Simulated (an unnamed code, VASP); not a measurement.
# Cross-check of Al (Aluminum) between VASP and the unnamed code, part 2 of 2

Wanted: the spread between two codes on one cell, functional and k mesh. The cell is taken from a series of runs on this material, whose earlier steps may have relaxed, scaled, displaced or heated it; both programs get it as it stands.

VASP 6.6.1 and the unnamed code.

So far: The starting structure; VASP: elastic constants, LDA.

## 3. The unnamed code: elastic constants, LDA

Level of this step: the unnamed code beside VASP: Kohn-Sham DFT, plane waves, LDA (unnamed code).

The unnamed code runs on its PAW soft_1 files.

The same cell, functional (in two slightly different forms), mesh and smearing now go to the unnamed code.

File input.yaml:

```yaml
crystal:
  lattice:
    - [0.0, 2.0009723103, 2.0009723103]
    - [2.0009723103, 0.0, 2.0009723103]
    - [2.0009723103, 2.0009723103, 0.0]
  atoms:
    - { symbol: Al, position: [0.0, 0.0, 0.0] }
kpoints:
  mp_grid: { grid: [10, 10, 10] }
hamiltonian:
  xc: lda
  pseudopotentials: { kind: paw, paw: { folder: soft_1 }, xc_functional: pbe }
scf:
  occupations: { method: gaussian, width: 0.1 }
output:
  forces: true
  stress: true
  eigenvalues: true
basis:
  ecutwfc: 260.0
elastic:
  mode: relaxed_ion
  amplitude: 0.01
```

Started as:

```
> dft run input.yaml --threads 8 --pin off --max-ram 15360MiB --backend cpu --events-out ev --progress --plain --runs-dir out
```

Numbers of over 12 decimals in the logs are rounded to 6 here.

Output:

```text
Warning: basis.ecutwfc = 260 eV is below the records' recommended 420 eV, and the density's cutoff is lower with it unless basis.ecutrho_ratio is high enough to keep the records' density cutoff: compare with a run at a higher cutoff
Engine: dft, aarch64-unknown-linux-gnu
Pseudopotentials: kind: paw
Pseudopotential: Al, paw, valence charge 3, recommended cutoff 420 eV (normal), soft_1/Al.paw
Functional definition: SPW92
  exchange = slater_x
  correlation = pw_c
Crystal: 1 atoms, lattice volume = 16.023 Å³
Basis set: ecut = 260 eV, 169 PW (Γ)
Bands: 6, of which v1, the nominal top of the filled ones, is band 2 counted from 1 (1 counted from 0)
Symmetry: 48 space group operations
Space group: Fm-3m (ITA 225), of the structure as read, at distance tolerance 2.5e-5 Å
k-points: 47 of 1000
Non-local potential: Al, projectors of the file, l = 0: 2, l = 1: 2, l = 2: 1
PAW form: soft (Blöchl's): semilocal exchange-correlation on the pseudo side does not see the compensation charge
PAW frozen core: Al, regenerated for the run's functional, and the local potential with it (the file was generated under x = pbe(κ = 0.804, μ = 0.219515), c = pbe(β = 0.066725))
PAW one-centre angular grid: Al, 110 points (default); XC on 64 Gauss nodes
Initial density: superposition of atomic densities (chi_scale 0.1, normalization cell)
Initial wavefunctions: pseudopotential atomic-orbital guess
Functional: x = slater, c = lda
SCF iter   1: F=—  HF=-512.857013 eV  |F-HF|=—  |Δ(HF+E_count)|=         —  Δρ=2.14e-2  dr2=7.63e-2  ethr=3.10e-3  ⟨swp⟩=4.4  Hψ=2366  notcnv=0
preconditioner: auto → none  [insulator: Δε(μ)=0.113 eV  Ē_g=13.361 eV  σ=0.100 eV  W_gap=0.51  n_scr=0 (ndim 8)  ℏωp=16.1 eV  f_vac=0.000  D(μ)=0.93/eV (n_scr^D=14)  ε∞_Penn≈2.4]
SCF iter   2: F=—  HF=-512.813867 eV  |F-HF|=—  |Δ(HF+E_count)|=   4.31e-2  Δρ=1.01e-2  dr2=1.69e-2  ethr=2.54e-3  ⟨swp⟩=1.0  Hψ=658  notcnv=0
SCF iter   3: F=—  HF=-512.801239 eV  |F-HF|=—  |Δ(HF+E_count)|=   1.26e-2  Δρ=1.99e-4  dr2=5.68e-6  ethr=5.64e-4  ⟨swp⟩=1.1  Hψ=262  notcnv=0  defer=2
SCF iter   4: F=—  HF=-512.801238 eV  |F-HF|=—  |Δ(HF+E_count)|=   1.42e-6  Δρ=1.25e-5  dr2=1.82e-8  ethr=1.89e-7  ⟨swp⟩=2.1  Hψ=328  notcnv=0  defer=2
SCF iter   5: F=—  HF=-512.801237 eV  |F-HF|=—  |Δ(HF+E_count)|=   6.05e-7  Δρ=1.71e-6  dr2=2.78e-10  ethr=6.06e-10  ⟨swp⟩=1.1  Hψ=262  notcnv=0  defer=2
SCF iter   6: F=-512.801237 eV  HF=-512.801237 eV  |F-HF|=1.14e-13  |Δ(HF+E_count)|=  1.02e-11  Δρ=4.00e-8  dr2=7.80e-14  ethr=1.00e-12  ⟨swp⟩=5.3  Hψ=1207  notcnv=0
SCF 1 converged in 6 iterations: F = -512.801237 eV  dr2 = 7.80e-14
  greatest PAW one-centre occupation: 0.458 electrons in one spin orbital (limit 2), on the Al atom at site 0 (counted from 0), in its partial waves of l = 0
Crystal: 1 atoms, lattice volume = 15.703 Å³
Basis set: ecut = 260 eV, 161 PW (Γ)
Symmetry: 16 space group operations
k-points: 102 of 1000
Initial density: handed on by an earlier stage of this run
Initial wavefunctions: those handed on with the density
iter 1 solved again at ethr=1.49e-6 eV; its pass at ethr=3.10e-3 eV (dr2=4.48e-5 eV) is discarded
SCF iter   1: F=—  HF=-512.800728 eV  |F-HF|=—  |Δ(HF+E_count)|=         —  Δρ=5.82e-4  dr2=4.76e-5  ethr=1.49e-6  ⟨swp⟩=2.0  Hψ=6123  notcnv=0  defer=7
preconditioner: auto → none  [metal: Δε(μ)=0.038 eV  Ē_g=13.565 eV  σ=0.100 eV  W_gap=0.21  n_scr=0 (ndim 8)  ℏωp=16.2 eV  f_vac=0.000  D(μ)=0.97/eV (n_scr^D=14)]
SCF iter   2: F=—  HF=-512.800683 eV  |F-HF|=—  |Δ(HF+E_count)|=   4.50e-5  Δρ=2.81e-4  dr2=1.06e-5  ethr=1.49e-6  ⟨swp⟩=1.0  Hψ=564  notcnv=0  defer=7
SCF iter   3: F=—  HF=-512.800670 eV  |F-HF|=—  |Δ(HF+E_count)|=   1.35e-5  Δρ=6.38e-6  dr2=3.82e-9  ethr=3.55e-7  ⟨swp⟩=1.0  Hψ=567  notcnv=0  defer=7
[...]
SCF 2 converged in 6 iterations: F = -512.800670 eV  dr2 = 2.44e-16
  greatest PAW one-centre occupation: 0.459 electrons in one spin orbital (limit 2), on the Al atom at site 0 (counted from 0), in its partial waves of l = 0
Crystal: 1 atoms, lattice volume = 16.344 Å³
[...]
SCF 6 converged in 6 iterations: F = -512.801905 eV  dr2 = 5.07e-16
[...]
preconditioner: auto → none  [metal: Δε(μ)=0.035 eV  Ē_g=13.376 eV  σ=0.100 eV  W_gap=0.20  n_scr=0 (ndim 8)  ℏωp=16.1 eV  f_vac=0.000  D(μ)=0.87/eV (n_scr^D=8)]
[...]
SCF iter   5: F=—  HF=-512.801905 eV  |F-HF|=—  |Δ(HF+E_count)|=  1.59e-12  Δρ=3.32e-8  dr2=1.61e-13  ethr=6.81e-13 (applied; sched 1.00e-12)  ⟨swp⟩=1.0  Hψ=951  notcnv=0  defer=6
SCF iter   6: F=-512.801905 eV  HF=-512.801905 eV  |F-HF|=0.00e0  |Δ(HF+E_count)|=  1.14e-13  Δρ=2.70e-9  dr2=9.52e-16  ethr=1.00e-12  ⟨swp⟩=3.0  Hψ=1993  notcnv=0
SCF 7 converged in 6 iterations: F = -512.801905 eV  dr2 = 9.52e-16
SCF iter   1: F=—  HF=-512.801328 eV  |F-HF|=—  |Δ(HF+E_count)|=         —  Δρ=3.36e-5  dr2=1.77e-7  ethr=1.00e-12  ⟨swp⟩=8.0  Hψ=9276  notcnv=0  defer=13
preconditioner: auto → none  [metal: Δε(μ)=0.019 eV  Ē_g=13.384 eV  σ=0.100 eV  W_gap=0.11  n_scr=0 (ndim 8)  ℏωp=16.1 eV  f_vac=0.000  D(μ)=0.99/eV (n_scr^D=14)]
SCF iter   2: F=—  HF=-512.801328 eV  |F-HF|=—  |Δ(HF+E_count)|=   4.17e-8  Δρ=1.39e-5  dr2=2.73e-8  ethr=1.00e-12  ⟨swp⟩=2.5  Hψ=2793  notcnv=0  defer=13
SCF iter   3: F=—  HF=-512.801328 eV  |F-HF|=—  |Δ(HF+E_count)|=   6.15e-9  Δρ=9.25e-7  dr2=4.60e-11  ethr=1.00e-12  ⟨swp⟩=3.2  Hψ=1468  notcnv=0  defer=13
SCF iter   4: F=-512.801328 eV  HF=-512.801328 eV  |F-HF|=0.00e0  |Δ(HF+E_count)|=  3.35e-11  Δρ=2.46e-8  dr2=3.11e-14  ethr=1.00e-12  ⟨swp⟩=2.4  Hψ=3005  notcnv=0
SCF 8 converged in 4 iterations: F = -512.801328 eV  dr2 = 3.11e-14
SCF iter   1: F=—  HF=-512.801328 eV  |F-HF|=—  |Δ(HF+E_count)|=         —  Δρ=3.37e-5  dr2=1.77e-7  ethr=1.00e-12  ⟨swp⟩=8.1  Hψ=9349  notcnv=0  defer=5
SCF iter   2: F=—  HF=-512.801328 eV  |F-HF|=—  |Δ(HF+E_count)|=   4.17e-8  Δρ=1.39e-5  dr2=2.73e-8  ethr=1.00e-12  ⟨swp⟩=2.5  Hψ=2793  notcnv=0  defer=5
SCF iter   3: F=—  HF=-512.801328 eV  |F-HF|=—  |Δ(HF+E_count)|=   6.17e-9  Δρ=9.25e-7  dr2=4.61e-11  ethr=1.00e-12  ⟨swp⟩=3.1  Hψ=1469  notcnv=0  defer=5
SCF iter   4: F=-512.801328 eV  HF=-512.801328 eV  |F-HF|=2.27e-13  |Δ(HF+E_count)|=  3.39e-11  Δρ=2.46e-8  dr2=3.09e-14  ethr=1.00e-12  ⟨swp⟩=2.4  Hψ=3006  notcnv=0
SCF 9 converged in 4 iterations: F = -512.801328 eV  dr2 = 3.09e-14
WARN: the elastic stencil's two pairs of strained cells disagree: C11 (strain 11) reads -22.57 GPa from the cells at ±δ and -6.86 from those at ±2δ, which the stencil makes -27.81; C44 (strain 23) reads -52.85 GPa from the cells at ±δ and -27.88 from those at ±2δ, which the stencil makes -61.17; the limit is 2 % of the column's largest entry (no column's own pairs agree, so each is held to its own). A stress that is smooth and near linear over the cells gives both pairs one slope, so the constants of these columns, the constants that the crystal's symmetry builds from them and the moduli and the stability verdict built on them are in doubt. [rest of the remark cut]
SCF converged after 6 iterations
Free energy (F): -512.801237 eV
Harris-Foulkes:  -512.801237 eV  (|F-HF|=1.14e-13)
Internal energy: -512.796017 eV  (E = F + TS)
E sigma→0 (E₀):  -512.798627 eV
Entropy (-TS):   -0.005220 eV (-5.220 meV/atom)
Fermi energy:    8.189011 eV
--- Per-component energies (eV) ---
  E_band       = 10.718833
  E_kinetic    = 22.957914
  E_local      = 10.399426  (includes V_loc(G=0)·N_el)
  E_nonlocal   = 10.775763
  E_hartree    = 0.099181
  E_xc         = -37.592814
  E_vxc        = -29.744382  (∫ρ·V_xc dr)
  E_paw        = -445.254270  (= ΣΔE_a)
  E_vpaw       = -3.868163  (= ΣTr[D̂ρ^β])
  E_aug_tail   = -0.000087  (compensation charges beyond the density's cutoff)
  E_ewald      = -74.236846
  E_core_change = 0.055717  (= ΣΔE_core)
  E_smearing   = -0.005220  (= −TS)
  E_closure    = 0.000000  (closes the sum)
  Σ components = -512.801237   (vs F -512.801237, Δ=0.00e0)
--- Forces (eV/Å), atoms counted from 1 ---
  atom   1  Al    -0.00000000    -0.00000000    -0.00000000
  max |Σ_I F_I| component: 1.16e-32 eV/Å
--- Stress (GPa, compression-positive) ---
        0.013630       0.000000       0.000000
        0.000000       0.013630      -0.000000
        0.000000       0.000000       0.013630
  P = ⅓ Tr σ = 0.0136 GPa (0.136 kbar)
--- Band table (eV; the first three rows and the last of 47) ---
  k-point 0: bands = ["-3.2648", "20.6630", "20.6630", "20.6630", "22.3666", "22.3666"]
  k-point 1: bands = ["-2.9880", "17.4633", "20.0072", "20.0072", "23.0455", "23.4462"]
  k-point 2: bands = ["-2.1602", "13.4446", "19.2850", "19.2850", "22.7637", "23.7924"]
  k-point 46: bands = ["6.4486", "7.7713", "8.1265", "9.7844", "21.6089", "23.2880"]
--- Elastic constants: 2 strain directions × 4 members + reference (group order 48) ---
  dense FFT box of the reference and of every strained cell: 16×16×16
  strains applied: 11, 23; error gains: componentwise 1.00 (the most a stress slope's error grows in a printed constant), spectral 1.73 (1 for all six strains in a standard setting)
  C = ∂σ_k/∂η_j (tension-positive GPa; Voigt order 11 22 33 23 13 12):
       -27.807    124.979    124.979     -0.000     -0.000     -0.000
       124.979    -27.807    124.979     -0.000     -0.000      0.000
       124.979    124.979    -27.807     -0.000      0.000     -0.000
        -0.000      0.000      0.000    -61.173      0.000      0.000
        -0.000      0.000      0.000     -0.000    -61.173     -0.000
         0.000     -0.000      0.000      0.000     -0.000    -61.173
  reference stress σ⁰ (GPa):     -0.014     -0.014     -0.014     -0.000     -0.000     -0.000
  C* (energy form; C + prestress term) asymmetry max|C*_kj − C*_jk| = 1.421e-14 GPa — a small one proves nothing (zero by symmetry where the batch's group is 432, −43m or m−3m); a large one is finite-difference/SCF noise where every solve meets its electron count
  moduli (Voigt/Reuss/Hill, GPa): K = 74.05/74.05/74.05   G = -67.26/-66.47/-66.87   E = -286.97   ν = 1.146
  mechanically stable: NO (min eigenvalue of sym C = -152.79 GPa)
  strain η (Voigt 11):  stress-route row diagonal C_11 = -27.81 GPa, energy-path curvature d²(F+E_count+ΔE)/dδ²/Ω₀ = -49.69 GPa
    cells at ±δ against ±2δ: C11 -22.57 and -6.86 GPa, apart by 12.57 % of the column's largest entry
         δ    σ_11 (GPa)             F (eV)   n_scf  n_hpsi   n_pw
    -2.000e-2      -0.0841        -512.8006697       6   10929    161   relax 0 steps, max|allowed force component| 0.00e0 eV/Å
    -1.000e-2      -0.2869        -512.8006413       5   10863    169   relax 0 steps, max|allowed force component| 0.00e0 eV/Å
     1.000e-2      -0.7383        -512.8014704       5   11277    169   relax 0 steps, max|allowed force component| 0.00e0 eV/Å
     2.000e-2      -0.3586        -512.8022566       6   10875    169   relax 0 steps, max|allowed force component| 0.00e0 eV/Å
  strain η (Voigt 23):  stress-route row diagonal C_44 = -61.17 GPa, energy-path curvature d²(F+E_count+ΔE)/dδ²/Ω₀ = -64.70 GPa
    cells at ±δ against ±2δ: C44 -52.85 and -27.88 GPa, apart by 40.82 % of the column's largest entry
         δ    σ_23 (GPa)             F (eV)   n_scf  n_hpsi   n_pw
    -2.000e-2       0.5575        -512.8019052       6   18454    169   relax 0 steps, max|allowed force component| 0.00e0 eV/Å
    -1.000e-2       0.5285        -512.8013283       4   18617    169   relax 0 steps, max|allowed force component| 0.00e0 eV/Å
     1.000e-2      -0.5285        -512.8013283       4   18528    169   relax 0 steps, max|allowed force component| 0.00e0 eV/Å
     2.000e-2      -0.5575        -512.8019052       6   18079    169   relax 0 steps, max|allowed force component| 0.00e0 eV/Å
```

Run time: 1.5 s. Hardware: 8 threads of Arm Neoverse V1, shared host; peak memory 0.25 GiB.

## 4. Side by side

Known differences besides the potentials themselves: the two LDA forms differ slightly; the cutoff is 260 eV in the unnamed code and 500 eV in VASP; VASP's log shows a relativistic correction to its local exchange, the unnamed code's none; VASP takes each elastic constant from one size of strain, the unnamed code from those that its log lists; the unnamed code's log warns that its cutoff lies below the recommended one. Total energies have different zeros and are not compared.

Compared:

```csv
quantity,unnamed code,VASP,difference
C11 (GPa),-27.8,0.3,-8278.52 %
C22 (GPa),-27.8,0.3,-8278.52 %
C33 (GPa),-27.8,0.3,-8278.52 %
C12 (GPa),125.0,111.3,+12.30 %
C13 (GPa),125.0,111.3,+12.30 %
C23 (GPa),125.0,111.3,+12.30 %
C44 (GPa),-61.2,-43.5,+40.50 %
C55 (GPa),-61.2,-43.5,+40.50 %
C66 (GPa),-61.2,-43.5,+40.50 %
```

## 5. What came out

```json
{
  "difference in C11 (elastic constants, LDA)": "-8279 %"
}
```

What this shows: The difference in C11 is -8279 % (elastic constants, LDA), beyond the 5 % picked in this series as the mark of a large difference. What causes the difference of the elastic constants, LDA pair stays open here; the unnamed code's own log doubts the convergence of this run. How closely two codes agree says nothing of how well the functional describes the real material.

## Going back: too coarse a k mesh for elastic constants

This part doesn't show the input or log of the run discussed here.

The elastic constants of VASP's elastic run of Al at LDA come from a 10×10×10 mesh. They are small differences of stresses, which magnify any error of sampling. Where there is no gap, a strain also moves states across the Fermi level, and with few k points each crossing weighs heavily, so the shear constants above all can be far off. VASP doesn't warn of that. The tensor has a negative eigenvalue, which would make the crystal mechanically unstable.

Below, "first run" is VASP's elastic run of Al at LDA. The reruns have denser meshes. Changes from the first run's INCAR to the rerun's:

```diff
+KPAR = 2
```

The rerun's KPOINTS:

```
Automatic mesh
0
Gamma
46 46 46
0 0 0
```

KPAR sets how the ranks divide the work, and VASP may round the number of bands up to suit it. The runs side by side:

| run | k mesh | C11 (GPa) | C12 (GPa) | C44 (GPa) |
| --- | --- | --- | --- | --- |
| first run | 10×10×10 | 0.3 | 111.3 | -43.5 |
| the same again | 10×10×10 | 0.3 | 111.3 | -43.5 |
| test | 14×14×14 | 114.2 | 61.9 | -7.6 |
| test | 20×20×20 | 91.9 | 73.9 | 30.0 |
| test | 24×24×24 | 96.3 | 71.3 | 13.8 |
| test | 28×28×28 | 104.8 | 67.7 | 26.6 |
| test | 32×32×32 | 120.8 | 60.0 | 35.6 |
| test | 40×40×40 | 121.9 | 60.0 | 37.1 |
| rerun | 46×46×46 | 118.6 | 61.4 | 36.4 |

The last three rows agree within 3.4 GPa, so the tabulated values have converged to about that. The first run was on 1 MPI rank of Intel Xeon at 2.60GHz (Ice Lake), shared host. The later ones used another build of VASP 6.6.1, on AMD EPYC (Zen 3, Zen 4 and Zen 5) in virtual machines on shared hosts, so their times compare only roughly.

C11 goes from 0.3 to 118.6 GPa, C12 goes from 111.3 to 61.4 GPa (-44.8 %) and C44 goes from -43.5 to 36.4 GPa. The rerun's tensor is that of a stable crystal, so the instability came from the set-up. The first constants are no properties of Al. The unnamed code's run of that pair had the same setting and wasn't repeated, so the pair only shows how the two programs differ on such a set-up.

[Lines on the potential files, build, host, timing and source positions are cut from VASP's logs without a mark.]

[Logs are printed without paths, hosts, clocks, repeated set-up lines and the standing remarks that a program may print on its own settings, such as how far it seeks lower states.]

[Hosts, paths, dates, database ids (printed as entryN), source tags and the programs' standing remarks are cut or masked in the printed files.]

[VASP runs that did not converge can be left out without a line of their own.]
